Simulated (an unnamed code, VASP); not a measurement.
# TiO2 (Rutile) in two plane-wave programs, part 2 of 2

One calculation is typed for both programs; each brings its own data sets. How far apart do they land? The cell is taken from a series of runs on this material, whose earlier steps may have relaxed, scaled, displaced or heated it; both programs get it as it stands.

VASP 6.6.1 and the unnamed code.

So far: Starting point; VASP: G0W0 gap, r2SCAN.

## Step 3: unnamed code: G0W0 gap, r2SCAN

Level of this step: the unnamed code beside VASP: G0W0 on Kohn-Sham DFT, plane waves, r2SCAN (unnamed code).

The unnamed code runs on its default PAW (the set named soft_2) files.

The same cell, functional and mesh now go to the unnamed code, which takes its cutoff from its data sets.

Contents of input.yaml:

```yaml
crystal:
  lattice:
    - [4.5922, 0.0, 0.0]
    - [0.0, 4.5922, 0.0]
    - [0.0, 0.0, 2.9574]
  atoms:
    - { symbol: Ti, position: [0.0, 0.0, 0.0] }
    - { symbol: Ti, position: [0.5, 0.5, 0.5] }
    - { symbol: O, position: [0.30496, 0.30496, 0.0] }
    - { symbol: O, position: [0.19504, 0.80496, 0.5] }
    - { symbol: O, position: [0.69504, 0.69504, 0.0] }
    - { symbol: O, position: [0.80496, 0.19504, 0.5] }
kpoints:
  mp_grid: { grid: [4, 4, 6] }
hamiltonian:
  xc: r2scan
scf:
  occupations: { method: fixed }
gw:
  n_empty_bands: 229
  ecut_chi: 138
  qp_bands: [v2, c2]
  qp_kpoints: band_edges
  screening: { model: contour_deformation }
```

The run is started by

```bash
> dft run input.yaml --threads 2 --pin off --max-ram 92160MiB --backend cuda --devices 1 --max-vram 13GiB --events-out ev --progress --plain --runs-dir out
```

Numbers of over 12 decimals in the logs are rounded to 6 here.

What it wrote:

```text
GPUs: using 1 of 1 available (devices: 1).
Engine: dft, x86_64-unknown-linux-gnu
Pseudopotentials: kind: paw
Pseudopotential: Ti, paw, valence charge 12, recommended cutoff 500 eV (meta_gga), Ti.paw
Pseudopotential: O, paw, valence charge 6, recommended cutoff 500 eV (meta_gga), O.paw
Functional definition: r2SCAN
  parameter k0 = 0.174
  parameter k1 = 0.065
  parameter a1 = 4.9479
  exchange = r2scan_x(k0 = k0, k1 = k1, a1 = a1)
  correlation = r2scan_c
device memory: the entry about to start is reckoned to put 1.3 GiB on a device that reports 41.1 GiB free (of which the cap on the GPU budget leaves the run 13.0 GiB)
GPU FFT provider: cuFFT
GPU libraries: cuBLAS 13.8.2, cuFFT 12.4.0, cuSOLVER 12.3.4
Crystal: 6 atoms, lattice volume = 62.367 Å³
Basis set: ecut = 500 eV, 1559 PW (Γ), exchange–correlation on 144×144×96 points (64 copies of the dense FFT grid, shifted against one another)
Bands: 30, of which v1, the nominal top of the filled ones, is band 24 counted from 1 (23 counted from 0)
Symmetry: 16 space group operations
Space group: P42/mnm (ITA 136), of the structure as read, at distance tolerance 4.0e-5 Å
k-points: 24 of 96
Non-local potential: Ti, projectors of the file, l = 0: 3, l = 1: 2, l = 2: 3, l = 3: 1
Non-local potential: O, projectors of the file, l = 0: 2, l = 1: 2, l = 2: 1
PAW form: soft (Blöchl's): semilocal exchange-correlation on the pseudo side does not see the compensation charge
PAW frozen core: Ti, regenerated for the run's functional (the file was generated under x = pbe(κ = 0.804, μ = 0.219515), c = pbe(β = 0.066725))
PAW frozen core: O, regenerated for the run's functional (the file was generated under x = pbe(κ = 0.804, μ = 0.219515), c = pbe(β = 0.066725))
PAW one-centre angular grid: Ti, 590 points (default); XC on 160 Gauss nodes
PAW one-centre angular grid: O, 302 points (default); XC on 160 Gauss nodes
Initial density: superposition of atomic densities (neutral atoms: chi_scale 0, normalization atom), corrected by the library's trained network
Initial wavefunctions: pseudopotential atomic-orbital guess
GPU buffer pool allocated for 31104 grid points (all kernels)
GPU transforms: local potential and band sums: pruned to the plane-wave sphere, on 36×36×24
Functional: x = r2scan, c = r2scan; τ floored in thin density (d = 2e-4 eV/Å³)
SCF iter   1: F=—  HF=-7292.561013 eV  |F-HF|=—  |Δ(HF+E_count)|=         —  Δρ=2.75e-2  dr2=5.50e-1  dr2_τ=3.86e-1  ethr=1.77e-3  ⟨swp⟩=4.0  Hψ=2734  notcnv=0  defer=50
preconditioner: auto → Resta (q_TF=auto, 2.612 Å⁻¹)  ε∞=7.3  [insulator: Δε(μ)=2.747 eV  Ē_g=10.566 eV  n_scr=18 (ndim 8)  ℏωp=26.6 eV  f_vac=0.016  ε∞_Penn≈7.3]
SCF iter   2: F=—  HF=-7292.582313 eV  |F-HF|=—  |Δ(HF+E_count)|=   2.13e-2  Δρ=1.22e-2  dr2=4.40e-2  dr2_τ=2.81e-2  ethr=1.15e-3  ⟨swp⟩=3.0  Hψ=1617  notcnv=0  defer=3
SCF iter   3: F=—  HF=-7292.576934 eV  |F-HF|=—  |Δ(HF+E_count)|=   5.38e-3  Δρ=4.04e-3  dr2=6.02e-3  dr2_τ=5.40e-4  ethr=9.17e-5  ⟨swp⟩=2.0  Hψ=1160  notcnv=0  defer=88
SCF iter   4: F=—  HF=-7292.576742 eV  |F-HF|=—  |Δ(HF+E_count)|=   1.92e-4  Δρ=1.15e-3  dr2=4.11e-4  dr2_τ=1.04e-4  ethr=1.25e-5  ⟨swp⟩=2.0  Hψ=1045  notcnv=0  defer=96
SCF iter   5: F=—  HF=-7292.576815 eV  |F-HF|=—  |Δ(HF+E_count)|=   7.27e-5  Δρ=1.83e-4  dr2=2.26e-5  dr2_τ=1.52e-6  ethr=8.55e-7  ⟨swp⟩=2.2  Hψ=1116  notcnv=0  defer=96
SCF iter   6: F=—  HF=-7292.576821 eV  |F-HF|=—  |Δ(HF+E_count)|=   5.99e-6  Δρ=5.20e-5  dr2=2.29e-6  dr2_τ=1.17e-7  ethr=4.70e-8  ⟨swp⟩=2.0  Hψ=1296  notcnv=0
SCF iter   7: F=—  HF=-7292.576821 eV  |F-HF|=—  |Δ(HF+E_count)|=   1.25e-8  Δρ=2.29e-5  dr2=3.84e-7  dr2_τ=1.86e-8  ethr=4.77e-9  ⟨swp⟩=2.7  Hψ=1249  notcnv=0
SCF iter   8: F=-7292.576821 eV  HF=-7292.576821 eV  |F-HF|=3.05e-9  |Δ(HF+E_count)|=   3.87e-8  Δρ=2.90e-6  dr2=5.90e-9  dr2_τ=1.32e-10  ethr=2.08e-10  ⟨swp⟩=5.0  Hψ=2143  notcnv=0
SCF 1 converged in 8 iterations: F = -7292.576821 eV  dr2 = 5.90e-9
  greatest PAW one-centre occupation: 1.000 electrons in one spin orbital (limit 2), on the Ti atom at site 1 (counted from 0), in its partial waves of l = 0
device memory: the entry about to start is reckoned to put 1.4 GiB (of the 1.5 GiB reckoned in all, the device holds 0.1 GiB already) on a device that reports 40.4 GiB free (of which the cap on the GPU budget leaves the run 12.9 GiB)
NSCF: frozen V_eff on 24 k-points, pencils in batches of 32, up to order 120
the band table was solved once the SCF had ended and its energy, with any forces and stress, was formed, with the checks that follow a solve (2872 applications of the Hamiltonian). They found nothing against the state; the energy, forces and stress were not computed again (output.eigenvalues in the input reference)
device memory: the entry about to start is reckoned to put 1.8 GiB on a device that reports 39.4 GiB free (of which the cap on the GPU budget leaves the run 13.0 GiB)
NSCF: frozen V_eff on 24 k-points
G₀W₀ screening: q 1/24
[... further progress lines ...]
[...]
Σ components = -7292.576821   (vs F -7292.576821, Δ=0.00e0)
--- Band table (eV; the first three rows and the last of 24) ---
  k-point 0: bands = [... 20 lower, 8.0696, 8.3477, 8.3477, 8.8197, 11.0506, 11.3863, 11.5841, 11.6790, ... 2 higher]
  k-point 1: bands = [... 20 lower, 7.0828, 7.8346, 7.8346, 8.6460, 11.4399, 11.5923, 11.6181, 12.0011, ... 2 higher]
  k-point 2: bands = [... 20 lower, 6.7484, 7.1958, 7.1958, 7.8184, 11.5172, 11.9145, 12.3455, 12.5888, ... 2 higher]
  k-point 23: bands = [... 20 lower, 7.5096, 7.5096, 8.1144, 8.1144, 11.7617, 11.7617, 12.4073, 12.4073, ... 2 higher]
--- G₀W₀: contour deformation, 7 samples at zero and on the imaginary axis and 1 off it, 96 q-points, 229 empty bands' worth ---
  eigenvalues of the whole cell's RPA ε∞ on this k-mesh (on a slab, of 1 + 4πα/V) = 6.2878, 6.2878, 7.4909; static W/v taken at q = 0 is 0.149327
  bands read: the sum over 253 bands ends inside a degenerate multiplet in 15 slots, whose members it reads at an even weight; the widest, k=2: bands 253 to 254 (counted from 1) at 1/2 each
  gw.qp_kpoints: band_edges: 19 of 24 stored k-points solved, in 1 pass; an edge of the gap read off the rows below is read off those points alone
    valence top: of the k-points left out ik 8 came nearest to being solved in a further pass, in band 23 (counted from 1, as in the quasiparticle table): it holds the edge there only if its correction is more favourable than any solved in that band by at least 0.766 eV; those differ by 0.132 eV
    conduction bottom: of the k-points left out ik 7 came nearest to being solved in a further pass, in band 26 (counted from 1, as in the quasiparticle table): it holds the edge there only if its correction is more favourable than any solved in that band by at least 0.524 eV; those differ by 0.143 eV
    ik  band        ε_KS         Σx   Σc(E_QP)       V_xc       Z   E_QP_lin       E_QP  E_QP is
     0    23      8.3477   -26.2433     4.3164   -22.0046  0.7296     8.4252     8.4253  root
     0    24      8.8197   -26.2042     4.5257   -21.7520  0.7188     8.8932     8.8933  root
     0    25     11.0506   -13.2820    -6.9625   -21.3328  0.7284    12.1636    12.1389  root
     0    26     11.3863   -13.2804    -6.7194   -21.0221  0.7290    12.4306    12.4086  root
     1    23      7.8346   -25.6077     4.0278   -21.6387  0.7275     7.8933     7.8934  root
     1    24      8.6460   -26.0914     4.6645   -21.4835  0.7172     8.7026     8.7027  root
     1    25     11.4399   -13.1800    -7.3003   -21.5185  0.7149    12.5033    12.4780  root
     1    26     11.5923   -13.6987    -6.9148   -21.6967  0.7245    12.7013    12.6754  root
     2    23      7.1958   -25.8092     4.7743   -20.9807  0.7104     7.1415     7.1416  root
     2    24      7.8184   -24.7957     4.5341   -20.2606  0.7096     7.8174     7.8174  root
     2    25     11.5172   -13.6852    -7.0308   -21.7388  0.7131    12.5643    12.5399  root
     2    26     11.9145   -13.8015    -7.4643   -22.4101  0.7149    13.0908    13.0588  root
     3    23      7.3463   -25.7896     4.7357   -21.0018  0.7115     7.2943     7.2943  root
     3    24      7.3463   -25.7896     4.7357   -21.0018  0.7115     7.2943     7.2943  root
     3    25     12.1292   -14.3773    -7.0715   -22.4878  0.6986    13.1982    13.1682  root
     3    26     12.1292   -14.3773    -7.0715   -22.4878  0.6986    13.1982    13.1682  root
     4    23      7.9700   -25.6930     4.3727   -21.3800  0.7187     8.0297     8.0298  root
     4    24      8.5788   -26.0174     4.5896   -21.4777  0.7175     8.6287     8.6288  root
     4    25     11.3479   -13.5988    -6.8815   -21.5519  0.7232    12.4449    12.4196  root
     4    26     11.7083   -13.4668    -6.8164   -21.2924  0.7189    12.7413    12.7175  root
     5    23      7.7493   -25.3795     4.3142   -21.0931  0.7167     7.7771     7.7771  root
     5    24      8.4365   -25.8657     4.5830   -21.3276  0.7164     8.4814     8.4814  root
     5    25     11.5595   -13.4293    -7.1955   -21.6736  0.7145    12.6343    12.6083  root
     5    26     11.8701   -14.2320    -6.9355   -22.2480  0.7112    12.9795    12.9505  root
[...]
21    23      7.3783   -26.1983     4.3336   -21.8549  0.7313     7.3685     7.3685  root
    21    24      7.3783   -26.1983     4.3336   -21.8549  0.7313     7.3685     7.3685  root
    21    25     11.5443   -13.8396    -6.9841   -21.9249  0.7210    12.6728    12.6455  root
    21    26     11.5443   -13.8396    -6.9841   -21.9249  0.7210    12.6728    12.6455  root
    23    23      8.1144   -26.2696     4.5298   -21.7532  0.7237     8.1277     8.1277  root
    23    24      8.1144   -26.2696     4.5298   -21.7532  0.7237     8.1277     8.1277  root
    23    25     11.7617   -13.6720    -6.9668   -21.6522  0.7104    12.8001    12.7751  root
    23    26     11.7617   -13.6720    -6.9668   -21.6522  0.7104    12.8001    12.7751  root
```

The job ended after 29 s (1 × NVIDIA H100 80GB HBM3 (shared by up to 6 runs) with 2 threads of AMD EPYC 7R13 (Zen 3), shared host; peak memory 1.5 GiB).

Reading the cycles: dr2 is the Hartree energy of the density residual (eV), the measure of convergence; HF is the Harris–Foulkes estimate of the energy, which meets the free energy F at convergence.

## Step 4: Side by side

Known differences besides the potentials themselves: VASP keeps PBE cores, the unnamed code makes them for the functional; fixed occupations in the unnamed code, narrow Gaussian smearing in VASP; the cutoff is 500 eV in the unnamed code and 440 eV in VASP; the unnamed code integrates over frequency by contour deformation, VASP on a grid of NOMEGA points; the unnamed code's G0W0 levels solve the quasiparticle equation, VASP's are linearised. Total energies have different zeros and are not compared.

Both answers:

```csv
quantity,unnamed code,VASP,difference
G0W0 gap on the mesh (eV),3.20,3.29,-0.09
Kohn-Sham gap under it (eV),2.23,2.22,+0.01
```

## Step 5: Outcome

```
difference in G0W0 gap on the mesh (G0W0 gap, r2SCAN) : -0.086 eV
```

What this shows: The difference in G0W0 gap on the mesh is -0.086 eV (G0W0 gap, r2SCAN). Such differences can come from data sets, numerical settings and the points named under the comparisons, not from the functional's error against experiment.

## A fault in the set-up: too few frequencies

The run discussed here is shown in an earlier part, not in this one.

The frequency grid of VASP's G0W0 run drew no warning, which doesn't mean that it is fine enough. NOMEGA = 64 has to cover frequencies up to 423 eV, and near 10 eV its points are 0.88 eV apart. Unless CSHIFT is set, fewer frequencies also mean a wider broadening of the response, and a wide broadening shifts the quasiparticle levels.

The cure is more frequencies, with the end of the grid's dense part (OMEGAMAX) set by hand. CSHIFT is fixed as well, or the broadening would change with every grid. After a fresh ground state and empty bands, the GW step runs with these changes:

```diff
-NOMEGA = 64
+NOMEGA = 384
+MAXMEM = 1400
+OMEGAMAX = 30
+CSHIFT = 0.2
```

MAXMEM only caps each rank's memory. One finer run alone wouldn't show convergence, so it is part of a series:

| run | NOMEGA | OMEGAMAX (eV) | CSHIFT (eV) | spacing near 10 eV (eV) | gap (eV) |
| --- | --- | --- | --- | --- | --- |
| first run | 64 | default | default | 0.88 | 3.288 |
| the same again | 64 | default | default | 0.88 | 3.288 |
| test | 192 | 30 | 0.4 | 0.31 | 3.173 |
| test | 192 | 30 | 0.2 | 0.31 | 3.149 |
| rerun | 384 | 30 | 0.2 | 0.15 | 3.153 |

Doubling the grid from 192 to 384 points moves the gap by 4 meV. Halving the broadening from 0.4 to 0.2 eV moves it by 24 meV. That leaves about 0.03 eV of doubt from the frequency integration. The first run was on 8 MPI ranks of Intel Xeon Platinum 8259CL at 2.50GHz (Skylake/Cascade Lake), shared host. The new runs used another build of VASP 6.6.1, on 16 MPI ranks of AMD EPYC (Zen 3) in a virtual machine, shared host.

The quasiparticle gap on this mesh is 3.15 eV, not 3.29 eV: the first grid put it 0.14 eV (4 %) too high. The GW correction to the starting gap is +0.93 eV in place of +1.07 eV. Anything else that rests on VASP's first quasiparticle levels still carries the first grid's error. Convergence in the bands, the response cutoff and the k mesh is a separate matter, which this test doesn't settle.

Beside the unnamed code, whose run is unchanged:

| quantity (eV) | unnamed code | VASP, first | VASP, rerun | difference, first | difference, rerun |
| --- | --- | --- | --- | --- | --- |
| G0W0 gap | 3.20 | 3.29 | 3.15 | -0.09 | +0.05 |

The two programs' G0W0 gaps were 0.09 eV apart, and now are 0.05 eV apart. The difference has changed sign.

[Lines on the potential files, build, host, timing and source positions are cut from VASP's logs without a mark.]

[Logs are printed without paths, hosts, clocks, repeated set-up lines and the standing remarks that a program may print on its own settings, such as how far it seeks lower states.]

[Hosts, paths, dates, database ids (printed as entryN), source tags and the programs' standing remarks are cut or masked in the printed files.]
